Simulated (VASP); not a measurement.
# A vacancy on the Si site in a supercell of SiC (Moissanite 3C), part 5 of 17

Wanted: what a vacancy on the Si site costs in SiC (Moissanite 3C) and how the lattice relaxes round it. The start is a cell from a database of measured crystal structures.

VASP 6.6.1, plane waves and PAW; the level of theory is named at each step.

So far. Step 6 (Reference C): The run ended after 3 ionic steps, 0.001 eV below its first step, once forces and stress met EDIFFG = -0.02. Step 6 (Reference C): Energy at zero smearing: -18.19754 eV.

## (7) Relaxing the defect

This step: PBE, spin-polarised, with small moments to start from; plane waves and PAW (Si, C) (VASP 6.6.1).

System of this step: Moissanite 3C. The cell holds 71 atoms: 35 Si and 36 C. Its edges and angles: a = 9.292 Å, b = 9.292 Å, c = 12.389 Å, α = 60.0°, β = 60.0°, γ = 60.0°. It derives from SiC (Moissanite 3C). Nearest the centre at fractional (0.000, 0.000, 0.000): C68 at 1.85 Å, C71 at 1.87 Å, C63 at 1.87 Å, C47 at 1.97 Å, Si3 at 3.05 Å, Si20 at 3.06 Å, Si8 at 3.06 Å, Si4 at 3.07 Å. The cell carries charge −1.

Atoms within 3.3 Å of the defect's centre start slightly displaced, with symmetry off, so that a distortion can develop. The atoms relax at the host's fixed cell.

This cell carries charge -1, set by NELECT and balanced by a uniform background.

The input, INCAR:

```
SYSTEM = Si35C36
PREC = Normal
ENCUT = 400
EDIFF = 1E-05
NELM = 120
ISMEAR = 0
SIGMA = 0.05
LREAL = Auto
ALGO = Fast
GGA = PE
NELECT = 285
NBANDS = 192
ISPIN = 2
MAGMOM = 0 0 0 0 0 0 0 0 0 0 0 0 0 0 0 0 0 0 0 0 0 0 0 0 0 0 0 0 0 0 0 0 0 0 0 0 0 0 0 0 0 0 0 0 0 0 0.6 0 0 0 0 0 0 0 0 0 0 0 0 0 0 0 0.6 0 0 0 0 0.6 0 0 0.6
LORBIT = 11
LWAVE = True
LCHARG = .TRUE.
LASPH = .TRUE.
IBRION = 2
NSW = 50
ISIF = 2
EDIFFG = -0.03
POTIM = 0.4
MAXMIX = 40
ISYM = 0
```

The input, POSCAR:

```
Si35C36
1.0
    0.0000000000      6.5701792017      6.5701792017
    6.5701792017      0.0000000000      6.5701792017
    8.7602389356      8.7602389356      0.0000000000
Si C
35 36
Direct
    0.0008734600      0.0020507600      0.2488925000
    0.0000000000      0.0000000000      0.5000000000
    0.9975784800      0.9992082000      0.7550594800
    0.0015604000      0.3319616300      0.9966952600
    0.0000000000      0.3333333300      0.2500000000
    0.0000000000      0.3333333300      0.5000000000
    0.0011468800      0.3315995500      0.7527099900
    0.9961641500      0.6721075400      0.0005988900
    0.9964545300      0.6668172500      0.2529810500
    0.0000000000      0.6666666700      0.5000000000
    0.0000000000      0.6666666700      0.7500000000
    0.3333999700      0.0015560300      0.0006851400
    0.3333333300      0.0000000000      0.2500000000
    0.3333333300      0.0000000000      0.5000000000
    0.3326481700      0.0018926900      0.7531895200
    0.3333333300      0.3333333300      0.0000000000
    0.3333333300      0.3333333300      0.2500000000
    0.3333333300      0.3333333300      0.5000000000
    0.3333333300      0.3333333300      0.7500000000
    0.3275301500      0.6694484600      0.0002973000
    0.3333333300      0.6666666700      0.2500000000
    0.3333333300      0.6666666700      0.5000000000
    0.3333333300      0.6666666700      0.7500000000
    0.6733770400      0.9964113900      0.9951453900
    0.6671236000      0.0078625300      0.2475412400
    0.6666666700      0.0000000000      0.5000000000
    0.6666666700      0.0000000000      0.7500000000
    0.6647591500      0.3302585800      0.0001376500
    0.6666666700      0.3333333300      0.2500000000
    0.6666666700      0.3333333300      0.5000000000
    0.6666666700      0.3333333300      0.7500000000
    0.6666666700      0.6666666700      0.0000000000
    0.6666666700      0.6666666700      0.2500000000
    0.6666666700      0.6666666700      0.5000000000
    0.6666666700      0.6666666700      0.7500000000
    0.2500000000      0.2500000000      0.1875000000
    0.2500000000      0.2500000000      0.4375000000
    0.2500000000      0.2500000000      0.6875000000
    0.2500000000      0.2500000000      0.9375000000
    0.2500000000      0.5833333300      0.1875000000
    0.2500000000      0.5833333300      0.4375000000
    0.2500000000      0.5833333300      0.6875000000
    0.2500000000      0.5833333300      0.9375000000
    0.2500000000      0.9166666700      0.1875000000
    0.2500000000      0.9166666700      0.4375000000
    0.2500000000      0.9166666700      0.6875000000
    0.2589805900      0.9092368100      0.9349722600
    0.5833333300      0.2500000000      0.1875000000
    0.5833333300      0.2500000000      0.4375000000
    0.5833333300      0.2500000000      0.6875000000
    0.5833333300      0.2500000000      0.9375000000
    0.5833333300      0.5833333300      0.1875000000
    0.5833333300      0.5833333300      0.4375000000
    0.5833333300      0.5833333300      0.6875000000
    0.5833333300      0.5833333300      0.9375000000
    0.5833333300      0.9166666700      0.1875000000
    0.5833333300      0.9166666700      0.4375000000
    0.5833333300      0.9166666700      0.6875000000
    0.5833333300      0.9166666700      0.9375000000
    0.9166666700      0.2500000000      0.1875000000
    0.9166666700      0.2500000000      0.4375000000
    0.9166666700      0.2500000000      0.6875000000
    0.9217282000      0.2465432400      0.9384605000
    0.9166666700      0.5833333300      0.1875000000
    0.9166666700      0.5833333300      0.4375000000
    0.9166666700      0.5833333300      0.6875000000
    0.9166666700      0.5833333300      0.9375000000
    0.9160676400      0.9205959700      0.1824523400
    0.9166666700      0.9166666700      0.4375000000
    0.9166666700      0.9166666700      0.6875000000
    0.9198342500      0.9099046900      0.9430363000
```

The input, KPOINTS:

```
Automatic mesh
0
Gamma
2 2 1
0 0 0
```

Potentials, in the order of the species: Si and C (PBE family, release 64).

Command:

```console
$ export OMP_NUM_THREADS=5
$ mpirun -np 1 vasp_std
```

What it wrote:

```text
[banner, memory and clock lines left out]
running    1 mpi-ranks, on    1 nodes
 distrk:  each k-point on    1 cores,    1 groups
 distr:  one band on    1 cores,    1 groups
 Offloading initialized ...    1 GPUs detected
 POSCAR found type information on POSCAR SiC
 POSCAR found :  2 types and      71 ions
 LDA part: xc-table for (Slater+PW92), standard interpolation
 POSCAR, INCAR and KPOINTS ok, starting setup
 FFT: planning ... GRIDC
 FFT: planning ... GRID_SOFT
 FFT: planning ... GRID
 WAVECAR not read
 entering main loop
       N       E                     dE             d eps       ncg     rms          rms(c)
DAV:   1     0.744389639698E+03    0.74439E+03   -0.11065E+05  3096   0.109E+03
DAV:   2    -0.494527502230E+03   -0.12389E+04   -0.11730E+04  3784   0.218E+02
DAV:   3    -0.579738962197E+03   -0.85211E+02   -0.84246E+02  3728   0.555E+01
DAV:   4    -0.581734192838E+03   -0.19952E+01   -0.19865E+01  3744   0.911E+00
DAV:   5    -0.581793323822E+03   -0.59131E-01   -0.59039E-01  3672   0.152E+00BRMIX: very serious problems
 the old and the new charge density differ
 old charge density:   284.00000 new  284.99999
    0.509E+01
RMM:   6    -0.519163792614E+03    0.62630E+02   -0.17540E+02  3072   0.205E+01    0.237E+01
RMM:   7    -0.520527928804E+03   -0.13641E+01   -0.74666E+01  3072   0.143E+01    0.115E+01
RMM:   8    -0.519668219636E+03    0.85971E+00   -0.56624E+00  3073   0.484E+00    0.671E+00
RMM:   9    -0.519568426250E+03    0.99793E-01   -0.36300E+00  3072   0.334E+00    0.267E+00
RMM:  10    -0.519405642687E+03    0.16278E+00   -0.37018E-01  3080   0.136E+00    0.128E+00
RMM:  11    -0.519364861686E+03    0.40781E-01   -0.24514E-01  3077   0.796E-01    0.399E-01
RMM:  12    -0.519370625095E+03   -0.57634E-02   -0.53409E-02  3209   0.414E-01    0.315E-01
RMM:  13    -0.519371426008E+03   -0.80091E-03   -0.55349E-03  3124   0.162E-01    0.119E-01
RMM:  14    -0.519371596167E+03   -0.17016E-03   -0.14890E-03  3117   0.800E-02    0.572E-02
RMM:  15    -0.519371656669E+03   -0.60502E-04   -0.42043E-04  3170   0.395E-02    0.350E-02
RMM:  16    -0.519371680350E+03   -0.23680E-04   -0.11805E-04  2911   0.199E-02    0.202E-02
RMM:  17    -0.519371692045E+03   -0.11695E-04   -0.47877E-05  2285   0.118E-02    0.125E-02
RMM:  18    -0.519371697630E+03   -0.55855E-05   -0.23200E-05  2051   0.790E-03
   1 F= -.51937170E+03 E0= -.51936785E+03  d E =-.519372E+03  mag=     1.5005
 curvature:   0.00 expect dE= 0.000E+00 dE for cont linesearch  0.000E+00
 trial: gam= 0.00000 g(F)=  0.172E+01 g(S)=  0.000E+00 ort = 0.000E+00 (trialstep = 0.100E+01)
 search vector abs. value=  0.172E+01
 bond charge predicted
       N       E                     dE             d eps       ncg     rms          rms(c)
DAV:   1    -0.520001564863E+03   -0.62987E+00   -0.83685E+01  3344   0.197E+01    0.287E+00
RMM:   2    -0.520093568796E+03   -0.92004E-01   -0.20244E+00  3072   0.315E+00    0.145E+00
RMM:   3    -0.520078690996E+03    0.14878E-01   -0.31609E-01  3072   0.124E+00    0.837E-01
RMM:   4    -0.520075587148E+03    0.31038E-02   -0.99416E-02  3100   0.613E-01    0.415E-01
RMM:   5    -0.520078250737E+03   -0.26636E-02   -0.24281E-02  3189   0.300E-01    0.221E-01
RMM:   6    -0.520078760756E+03   -0.51002E-03   -0.53776E-03  3162   0.146E-01    0.137E-01
RMM:   7    -0.520079072449E+03   -0.31169E-03   -0.27343E-03  3081   0.934E-02    0.642E-02
RMM:   8    -0.520079123786E+03   -0.51337E-04   -0.63760E-04  3210   0.465E-02    0.463E-02
RMM:   9    -0.520079221727E+03   -0.97941E-04   -0.48206E-04  3085   0.370E-02    0.371E-02
RMM:  10    -0.520079316093E+03   -0.94366E-04   -0.36977E-04  3081   0.309E-02    0.348E-02
RMM:  11    -0.520079364494E+03   -0.48401E-04   -0.11830E-04  2792   0.178E-02    0.357E-02
RMM:  12    -0.520079290971E+03    0.73523E-04   -0.10880E-04  2660   0.172E-02    0.401E-02
RMM:  13    -0.520079477778E+03   -0.18681E-03   -0.89544E-04  3769   0.446E-02    0.296E-02
RMM:  14    -0.520079718245E+03   -0.24047E-03   -0.20871E-03  4359   0.690E-02    0.287E-02
RMM:  15    -0.520079887112E+03   -0.16887E-03   -0.93660E-04  3911   0.459E-02    0.272E-02
RMM:  16    -0.520079850844E+03    0.36268E-04   -0.74277E-05  2569   0.165E-02    0.303E-02
RMM:  17    -0.520079907727E+03   -0.56883E-04   -0.95741E-05  2778   0.156E-02    0.266E-02
RMM:  18    -0.520080088965E+03   -0.18124E-03   -0.14670E-03  4211   0.581E-02    0.247E-02
RMM:  19    -0.520080178190E+03   -0.89225E-04   -0.35079E-04  3359   0.286E-02    0.218E-02
RMM:  20    -0.520080236405E+03   -0.58215E-04   -0.21657E-04  3209   0.233E-02    0.190E-02
RMM:  21    -0.520080298287E+03   -0.61882E-04   -0.39422E-04  3456   0.306E-02    0.148E-02
RMM:  22    -0.520080316966E+03   -0.18679E-04   -0.57081E-05  2512   0.132E-02    0.111E-02
RMM:  23    -0.520080344979E+03   -0.28013E-04   -0.68699E-04  3750   0.400E-02    0.108E-02
RMM:  24    -0.520080349160E+03   -0.41815E-05   -0.10631E-05  1950   0.743E-03
   2 F= -.52008035E+03 E0= -.52007842E+03  d E =-.708652E+00  mag=     1.5000
[... from here on, the cycles between the ionic steps are left out ...]
   3 F= -.52010561E+03 E0= -.52010369E+03  d E =-.733911E+00  mag=     1.5001
   4 F= -.52029073E+03 E0= -.52028965E+03  d E =-.185122E+00  mag=     1.5007
   5 F= -.52031336E+03 E0= -.52031251E+03  d E =-.207753E+00  mag=     1.5000
   6 F= -.52040245E+03 E0= -.52040133E+03  d E =-.890887E-01  mag=     1.5000
   7 F= -.52040299E+03 E0= -.52040176E+03  d E =-.896250E-01  mag=     1.4998
   8 F= -.52042505E+03 E0= -.52042323E+03  d E =-.220613E-01  mag=     1.5001
   9 F= -.52042506E+03 E0= -.52042322E+03  d E =-.220727E-01  mag=     1.5000
  10 F= -.52042980E+03 E0= -.52042798E+03  d E =-.474404E-02  mag=     1.5002
  11 F= -.52042983E+03 E0= -.52042809E+03  d E =-.477270E-02  mag=     1.5001
  12 F= -.52043088E+03 E0= -.52042921E+03  d E =-.104814E-02  mag=     1.5000
  13 F= -.52043088E+03 E0= -.52042921E+03  d E =-.104747E-02  mag=     1.5001
 curvature:  -0.66 expect dE=-0.463E-03 dE for cont linesearch -0.177E-06
 trial: gam= 0.35087 g(F)=  0.701E-03 g(S)=  0.000E+00 ort = 0.259E-04 (trialstep = 0.107E+01)
 search vector abs. value=  0.103E-02
 bond charge predicted
       N       E                     dE             d eps       ncg     rms          rms(c)
DAV:   1    -0.520431318451E+03   -0.43914E-03   -0.51612E-02  3240   0.535E-01    0.599E-02
RMM:   2    -0.520431359278E+03   -0.40827E-04   -0.88083E-04  3072   0.659E-02    0.284E-02
RMM:   3    -0.520431347213E+03    0.12065E-04   -0.22489E-04  3076   0.311E-02    0.201E-02
RMM:   4    -0.520431357526E+03   -0.10313E-04   -0.10684E-04  2969   0.195E-02    0.942E-03
RMM:   5    -0.520431359287E+03   -0.17606E-05   -0.15551E-05  1991   0.790E-03
  14 F= -.52043136E+03 E0= -.52042970E+03  d E =-.479979E-03  mag=     1.5001
 trial-energy change:   -0.000480  1 .order   -0.000476   -0.000757   -0.000194
 step:   1.4333(harm=  1.4333)  dis= 0.00163  next Energy=  -520.431388 (dE=-0.509E-03)
 reached required accuracy - stopping structural energy minimisation
 writing wavefunctions
```

Elapsed: 29 min, on 1 × NVIDIA H100 80GB HBM3, 81559 MiB with 1 MPI rank of AMD EPYC 7R13 (Zen 3), card shared with another run, shared host; peak memory 2.2 GiB.

OUTCAR, selected parts (step 7):

```text
NELECT = 285

 ion  position               nearest neighbor table
   1  0.001  0.002  0.249-  60 1.88  44 1.89  69 1.91  68 1.93   5 3.08  12 3.08  25 3.08  13 3.09
                            29 3.09   4 3.10   2 3.10  21 3.10  26 3.11   9 3.11  10 3.11
   2  0.000  0.000  0.500-  69 1.90  61 1.90  45 1.90  70 1.90  26 3.10  30 3.10   6 3.10  10 3.10
                            14 3.10  22 3.10  11 3.10  13 3.10  27 3.10   5 3.10   1 3.10   3 3.15
   3  0.998  0.999  0.755-  71 1.90  62 1.90  46 1.92  70 1.92  24 2.99   8 3.04  31 3.09   7 3.09
                            27 3.10  23 3.11  11 3.11  15 3.11   6 3.13  14 3.14   2 3.15
   4  0.002  0.332  0.997-  63 1.84  39 1.89  67 1.91  60 1.93   7 3.03  19 3.07  12 3.08  11 3.08
                             1 3.10  16 3.11  32 3.11  28 3.12  29 3.13   5 3.14
   5  0.000  0.333  0.250-  60 1.90  36 1.90  64 1.90  61 1.90   1 3.08  17 3.10  29 3.10  13 3.10
                            16 3.10  30 3.10   2 3.10   6 3.10  33 3.10   9 3.10   8 3.12   4 3.14
   6  0.000  0.333  0.500-  61 1.90  37 1.90  65 1.90  62 1.90   9 3.08   2 3.10  14 3.10  18 3.10
                            30 3.10  17 3.10  31 3.10   5 3.10  34 3.10  10 3.10   7 3.13   3 3.13
   7  0.001  0.332  0.753-  63 1.88  38 1.89  66 1.91  62 1.92   4 3.03  15 3.07  19 3.08   3 3.09
                            11 3.09  28 3.10  18 3.11  35 3.11  31 3.12  10 3.12   6 3.13
   8  0.996  0.672  0.001-  71 1.80  64 1.89  67 1.92  43 1.93  24 3.01   3 3.04  20 3.06  33 3.08
                            32 3.09   9 3.10  11 3.11  23 3.12   5 3.12  16 3.14
   9  0.996  0.667  0.253-  65 1.87  64 1.90  40 1.92  68 1.93  34 3.06  10 3.08   6 3.08  33 3.08
                             5 3.10  20 3.10   8 3.10   1 3.11  21 3.11  17 3.11  25 3.12
  10  0.000  0.667  0.500-  69 1.90  66 1.90  41 1.90  65 1.90   9 3.08   2 3.10  22 3.10  26 3.10
                            34 3.10  21 3.10  35 3.10  11 3.10  18 3.10   6 3.10   1 3.11   7 3.12
  11  0.000  0.667  0.750-  70 1.90  67 1.90  42 1.90  66 1.90   4 3.08   7 3.09  27 3.10  35 3.10
                            23 3.10  32 3.10   2 3.10  22 3.10  10 3.10  19 3.10   3 3.11   8 3.11
  12  0.333  0.002  0.001-  39 1.88  44 1.89  59 1.90  47 1.93  15 3.07   4 3.08  16 3.08  13 3.08
                             1 3.08  19 3.09  21 3.10  27 3.10  24 3.10  32 3.10  20 3.12
  13  0.333  0.000  0.250-  44 1.90  36 1.90  56 1.90  45 1.90  12 3.08   1 3.09  17 3.10  21 3.10
[...]
70  0.917  0.917  0.688-  11 1.90  27 1.90   2 1.90   3 1.92
  71  0.920  0.910  0.943-   8 1.80  24 1.87   3 1.90

   k-points           NKPTS =      4   k-points in BZ     NKDIM =      4   number of bands    NBANDS=    192

 E-fermi :   8.6303

 spin component 1
 k-point     1 :       0.0000    0.0000    0.0000
  band No.  band energies     occupation
    ...
    139       7.4113      1.00000
    140       7.4954      1.00000
    141       7.5079      1.00000
    142       8.0773      1.00000
    143       8.5852      0.89913
    144       8.7924      0.00000
    145      10.2912      0.00000
    146      10.3542      0.00000
    147      10.3581      0.00000
    148      10.4048      0.00000
    ...

 k-point     2 :       0.5000    0.0000    0.0000
  band No.  band energies     occupation
    ...
    140       7.2761      1.00000
    141       7.2931      1.00000
    142       7.9904      1.00000
    143       8.2725      1.00000
    144       8.5226      0.99884
    145       9.1481      0.00000
    146      10.3608      0.00000
    147      10.6133      0.00000
    148      11.2676      0.00000
    149      11.2944      0.00000
    ...

  Total        9.4794551      8.0283505      6.9595162      2.8504473     -0.9243949      0.1605018
  in kB       20.0813812     17.0073453     14.7431150      6.0384187     -1.9582483      0.3400087
  external PRESSURE =      17.2772805 kB  Pullay stress =       0.0000000 kB

 POSITION                                       TOTAL-FORCE (eV/Angst)
 -----------------------------------------------------------------------------------
      2.17833      2.17590      0.00970        -0.000768     -0.006200      0.006089
      4.37916      4.37957      0.00196        -0.003091     -0.006516     -0.000184
     13.15578     13.15586     13.13714         0.003295     -0.001232     -0.001680
     10.93551     15.32909      8.74602         0.000919     -0.001218      0.001998
      4.38038      8.75780      8.76107         0.000590     -0.005960     -0.003514
      6.57384     10.95662      8.75468         0.001205      0.000387     -0.003737
      8.76517     13.15230      8.74878        -0.011668     -0.000455     -0.000873
      4.39276      6.57071     10.96072         0.001984      0.006719      0.000994
      6.56978      8.75145     10.95538        -0.009671      0.009809     -0.012270
      8.76025     10.94187     10.95559        -0.002667     -0.000907      0.002075
     10.95472     13.14079     10.94420        -0.004372     -0.002545      0.006195
      0.00667      2.17853      2.17930         0.001461     -0.006219      0.003447
      2.18883      4.38021      2.19151        -0.001752      0.000053     -0.001674
     10.95674      6.57259      8.75513        -0.001242      0.000865      0.000580
     13.14516      8.76169      8.75643         0.009378     -0.011734     -0.003544
     10.94905     10.95154      4.38078         0.001664     -0.004292      0.000674
      4.38071      4.37982      4.38125        -0.002934      0.008645      0.008646
      6.57146      6.57095      4.37989        -0.003454      0.002775     -0.000690
      8.76141      8.76286      4.37464         0.002125      0.001554     -0.001115
      4.39255      2.17824      6.56156         0.002310     -0.002926      0.003296
      6.56936      4.37406      6.57245        -0.010253      0.000221      0.005212
      8.76205      6.57041      6.56909         0.002525     -0.002335     -0.001061
     10.95693      8.76266      6.56869        -0.000583      0.008336     -0.007779
      0.00408      4.39940      4.39768         0.008975     -0.000496     -0.003860
[...]
-----------------------------------------------------------------------------------
    total drift:                               -0.017912     -0.049437     -0.018294

  FREE ENERGIE OF THE ION-ELECTRON SYSTEM (eV)
  ---------------------------------------------------
  free  energy   TOTEN  =      -520.4313592870 eV

  energy  without entropy=     -520.4280340596  energy(sigma->0) =     -520.42969667

 magnetization (x)
# of ion       s       p       d       tot
------------------------------------------
    1       -0.002  -0.005   0.000  -0.007
    2        0.000   0.004   0.000   0.004
    3       -0.001  -0.001   0.000  -0.002
    4       -0.001  -0.001   0.000  -0.002
    5       -0.000  -0.000   0.000  -0.001
    6        0.000   0.002   0.000   0.003
    7       -0.001  -0.001   0.000  -0.002
    8       -0.001  -0.001   0.000  -0.003
    9       -0.002  -0.004   0.000  -0.006
   10        0.000   0.001   0.000   0.001
   11       -0.000  -0.001   0.000  -0.001
   12        0.001   0.002   0.000   0.002
   13       -0.000  -0.000   0.000  -0.001
   14        0.000   0.002   0.000   0.003
   15        0.001   0.002   0.000   0.002
   16       -0.000  -0.000   0.000  -0.000
   17       -0.000  -0.000   0.000  -0.000
   18       -0.000  -0.000   0.000  -0.000
   19       -0.000  -0.000   0.000  -0.000
   20        0.000   0.002   0.000   0.002
   21       -0.000   0.000   0.000  -0.000
   22       -0.000   0.000   0.000   0.000
   23       -0.000  -0.000   0.000  -0.000
[...]
--------------------------------------------------
tot          0.047   0.724   0.000   0.771

[... 4 parts as in an earlier step ...]

[... 10 further parts left out ...]
```

The steps of the relaxation:

| step | energy less that of the first step (eV) | largest force (eV/Å) |
| --- | --- | --- |
| 1 | 0.0000 | 2.5025 |
| 2 | -0.7087 | 1.0616 |
| 3 | -0.7339 | 1.0716 |
| 4 | -0.9190 | 0.6564 |
| 5 | -0.9417 | 0.5714 |
| 6 | -1.0308 | 0.2328 |
| 7 | -1.0313 | 0.2408 |
| 8 | -1.0533 | 0.1166 |
| 9 | -1.0534 | 0.1156 |
| 10 | -1.0581 | 0.0681 |
| 11 | -1.0581 | 0.0603 |
| 12 | -1.0592 | 0.0315 |
| 13 | -1.0592 | 0.0306 |
| 14 | -1.0597 | 0.0184 |

The atoms that moved most (Å):

| atom | dx | dy | dz | length |
| --- | --- | --- | --- | --- |
| C68 | 0.124 | 0.151 | -0.128 | 0.234 |
| C71 | -0.098 | -0.160 | -0.074 | 0.201 |
| C63 | 0.108 | -0.133 | 0.085 | 0.191 |
| C47 | -0.036 | 0.074 | 0.098 | 0.128 |
| Si24 | 0.070 | 0.018 | -0.003 | 0.072 |
| Si25 | -0.036 | 0.016 | -0.049 | 0.063 |
| Si15 | -0.036 | -0.022 | -0.012 | 0.043 |
| Si28 | -0.002 | 0.032 | 0.029 | 0.043 |

Numbers from this step:

```yaml
electronic_cycles: 218
electrons: 285
free_energy_toten: -520.4314 eV
energy_at_zero_smearing: -520.4297 eV
fermi_energy: 8.630 eV
moment_of_the_cell_from_the_last_line_of_the_log: 1.500 μB
```

Spin moment in the PAW sphere by element, in μB:

| element | atoms | mean | spread (r.m.s.) | least | largest |
| --- | --- | --- | --- | --- | --- |
| Si | 35 | -0.001 | 0.003 | -0.007 | 0.004 |
| C | 36 | 0.022 | 0.064 | -0.045 | 0.303 |

The atoms nearest the centre:

| atom | distance (Å) | spin moment in the PAW sphere (μB) |
| --- | --- | --- |
| C63 | 2.06 | 0.166 |
| C71 | 2.06 | 0.197 |
| C68 | 2.08 | 0.303 |
| C47 | 2.08 | -0.045 |
| Si28 | 3.07 | -0.005 |
| Si24 | 3.07 | -0.006 |
| Si3 | 3.08 | -0.002 |
| Si4 | 3.08 | -0.002 |
| Si1 | 3.08 | -0.007 |
| Si20 | 3.08 | 0.002 |
| Si7 | 3.08 | -0.002 |
| Si8 | 3.08 | -0.003 |
| Si12 | 3.08 | 0.002 |
| Si9 | 3.09 | -0.006 |

[end of part 5 of 17]

[Lines on the potential files, build, host, timing and source positions are cut from VASP's logs without a mark.]

[Logs are printed without paths, hosts, clocks, repeated set-up lines and the standing remarks that a program may print on its own settings, such as how far it seeks lower states.]

[Hosts, paths, dates, database ids (printed as entryN), source tags and the programs' standing remarks are cut or masked in the printed files.]

[In band tables of VASP the shares of atoms and orbitals are scaled to a sum of 1 inside the atoms' spheres.]

[Runs that stopped without an error message from VASP are left out.]
